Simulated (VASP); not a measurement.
## How thick must a slab of Ru(0001) be?

Aim: follow surface energy, work function and relaxation of Ru(0001) with the number of layers.

Main program and level: VASP 6.6.1; PBE; plane waves and PAW (Ru).

Report form: the programs' logs are mostly left out.

## 1. The starting structure

Symmetry: P6_3/mmc, No. 194, hexagonal system. The conventional cell has a = 2.700 Å, b = 2.700 Å, c = 4.277 Å, α = 90.00°, β = 90.00°, γ = 120.00°. Nearest to Ru lie 12 Ru at 2.65 to 2.70 Å.

Structure file:

```xyz
2
Lattice="2.7000 0.0000 0.0000 -1.3500 2.3383 0.0000 0.0000 0.0000 4.2768" Properties=species:S:1:pos:R:3 pbc="T T T"
Ru    0.0000    0.0000    0.0000
Ru    0.0000    1.5588    2.1384
```

## 2. The bulk reference, job relaxation, k-mesh 16×16×9

The bulk crystal is relaxed first, so that the slabs are cut at this functional's lattice.

Contents of INCAR:

```
SYSTEM = Ru
PREC = Accurate
ENCUT = 420
EDIFF = 1E-06
NELM = 120
ISMEAR = 1
SIGMA = 0.15
LREAL = .FALSE.
ALGO = Normal
GGA = PE
NBANDS = 14
LASPH = .TRUE.
LORBIT = 11
LWAVE = .FALSE.
LCHARG = .FALSE.
KPAR = 4
IBRION = 2
NSW = 30
ISIF = 3
EDIFFG = -0.01
POTIM = 0.4
```

Contents of POSCAR:

```
Ru
1.0
    2.7000000000      0.0000000000      0.0000000000
   -1.3500000000      2.3382685902      0.0000000000
    0.0000000000      0.0000000000      4.2768000000
Ru
2
Direct
    0.0000000000      0.0000000000      0.0000000000
    0.3333333333      0.6666666667      0.5000000000
```

Contents of KPOINTS:

```
Automatic mesh
0
Gamma
16 16 9
0 0 0
```

PAW data sets: Ru (PBE family, release 64).

Run with:

```
$ mpirun -np 4 vasp_std
```

Wall time 38 s (4 MPI ranks of AMD EPYC 7R43, shared host); peak memory 0.54 GiB; 2.4 min of CPU time.

The run keeps the 24 symmetry operations of its start, so it cannot find a distortion of lower symmetry.

The steps of the relaxation:

```csv
step,energy less that of the first step (eV),largest force (eV/Å),pressure (GPa),volume (Å³)
1,0.0000,0.0000,3.73,27.00
2,0.0112,0.0000,-7.25,27.99
3,-0.0044,0.0000,-0.28,27.34
4,-0.0047,0.0000,0.14,27.31
5,-0.0047,0.0000,0.00,27.32
```

| conventional cell, symmetrised | before | after | change |
| --- | --- | --- | --- |
| a (Å) | 2.700 | 2.717 | +0.6 % |
| b (Å) | 2.700 | 2.717 | +0.6 % |
| c (Å) | 4.277 | 4.275 | -0.1 % |
| volume (Å³/atom) | 13.50 | 13.66 | +1.2 % |

The relaxed structure:

```
Ru
1.0
     2.71659    0.00000    0.00000
    -1.35829    2.35263    0.00000
     0.00000    0.00000    4.27451
Ru
2
Direct
  0.00000 0.00000 0.00000
  0.33333 0.66667 0.50000
```

This step gave:

```yaml
electronic_cycles: 36
electrons: 16
free_energy_toten: -18.51 eV
energy_at_zero_smearing: -18.51 eV
fermi_energy: 12.45 eV
metallic: yes
```

The run ended after 5 ionic steps, 0.005 eV below its first step, once forces and stress met EDIFFG = -0.01.

Energy at zero smearing: -18.51022 eV.

## 3. The bulk reference, job self-consistent run, k-mesh 20×20×11

Contents of INCAR:

```
SYSTEM = Ru
PREC = Normal
ENCUT = 320
EDIFF = 1E-06
NELM = 120
ISMEAR = 1
SIGMA = 0.15
LREAL = .FALSE.
ALGO = Fast
GGA = PE
NBANDS = 14
LASPH = .TRUE.
LORBIT = 11
LWAVE = .FALSE.
LCHARG = .FALSE.
KPAR = 4
```

Contents of POSCAR:

```
Ru
1.0
    2.7165857857      0.0000000000      0.0000000000
   -1.3582928928      2.3526323019      0.0000000000
    0.0000000000      0.0000000000      4.2745087942
Ru
2
Direct
    0.0000000000      0.0000000000      0.0000000000
    0.3333333333      0.6666666667      0.5000000000
```

Contents of KPOINTS:

```
Automatic mesh
0
Gamma
20 20 11
0 0 0
```

Run with:

```
$ mpirun -np 4 vasp_std
```

Elapsed: 9.6 s, on 4 MPI ranks; peak memory 0.44 GiB; 36 s of CPU time.

This step gave:

| Quantity | Value |
| --- | --- |
| electronic cycles | 14 |
| Fermi energy | 12.47 eV |

Energy at zero smearing: -18.50626 eV.

The run ends at a pressure of -0.57 GPa.

## 4. Surface relaxation, layers 4

System of this step: Ru(0001). The cell holds 4 atoms: 4 Ru. Cell: a = 2.717 Å, b = 2.717 Å, c = 21.412 Å, α = 90.0°, β = 90.0°, γ = 60.0°. It derives from Ru. 4 layers of hcp Ru, cut at this functional's lattice. Vacuum lies along c.

All atoms relax at the fixed cell.

INCAR: that of step 3 with these lines changed.

```diff
@@ -10,3 +10,3 @@
 GGA = PE
-NBANDS = 14
+NBANDS = 22
 LASPH = .TRUE.
@@ -16 +16,7 @@
 KPAR = 4
+IBRION = 2
+NSW = 50
+ISIF = 2
+EDIFFG = -0.01
+POTIM = 0.4
+MAXMIX = 40
```

Contents of POSCAR:

```
Ru
1.0
    2.7165857857      0.0000000000      0.0000000000
    1.3582928928      2.3526323020      0.0000000000
    0.0000000000      0.0000000000     21.4117631913
Ru
4
Direct
    0.6666666700      0.6666666700      0.3502747500
    0.0000000000      0.0000000000      0.4500915800
    0.6666666700      0.6666666700      0.5499084200
    0.0000000000      0.0000000000      0.6497252500
```

Contents of KPOINTS:

```
Automatic mesh
0
Gamma
15 15 1
0 0 0
```

Run with:

```
$ mpirun -np 4 vasp_std
```

Run time: 43 s. Hardware: 4 MPI ranks; peak memory 0.54 GiB; 2.7 min of CPU time.

The run keeps the 12 symmetry operations of its start, so it cannot find a distortion of lower symmetry.

Step by step:

| step | energy less that of the first step (eV) | largest force (eV/Å) |
| --- | --- | --- |
| 1 | 0.0000 | 0.6519 |
| 2 | -0.0354 | 0.2986 |
| 3 | -0.0382 | 0.1860 |
| 4 | -0.0426 | 0.1423 |
| 5 | -0.0475 | 0.0111 |
| 6 | -0.0475 | 0.0179 |
| 7 | -0.0475 | 0.0072 |

The atoms that moved most (Å):

```csv
atom,dx,dy,dz,length
Ru4,0.000,0.000,-0.064,0.064
Ru1,0.000,0.000,0.064,0.064
Ru3,0.000,0.000,0.006,0.006
Ru2,0.000,0.000,-0.006,0.006
```

The relaxed structure:

```xyz
4
Lattice="2.7166 0.0000 0.0000 1.3583 2.3526 0.0000 0.0000 0.0000 21.4118" Properties=species:S:1:pos:R:3
Ru    2.7166    1.5684    7.5643
Ru    0.0000    0.0000    9.6311
Ru    2.7166    1.5684   11.7807
Ru    0.0000    0.0000   13.8474
```

This step gave:

```yaml
electronic_cycles: 74
electrons: 32
free_energy_toten: -34.90 eV
energy_at_zero_smearing: -34.90 eV
fermi_energy: 2.027 eV
```

The run ended after 7 ionic steps, 0.047 eV below its first step, once the forces on the free atoms met EDIFFG = -0.01.

(Continued.)

[Lines on the potential files, build, host, timing and source positions are cut from VASP's logs without a mark.]

[Logs are printed without paths, hosts, clocks, repeated set-up lines and the standing remarks that a program may print on its own settings, such as how far it seeks lower states.]

[Hosts, paths, dates, database ids (printed as entryN), source tags and the programs' standing remarks are cut or masked in the printed files.]

[Runs that stopped without an error message from VASP are left out.]

[In band tables of VASP the shares of atoms and orbitals are scaled to a sum of 1 inside the atoms' spheres.]
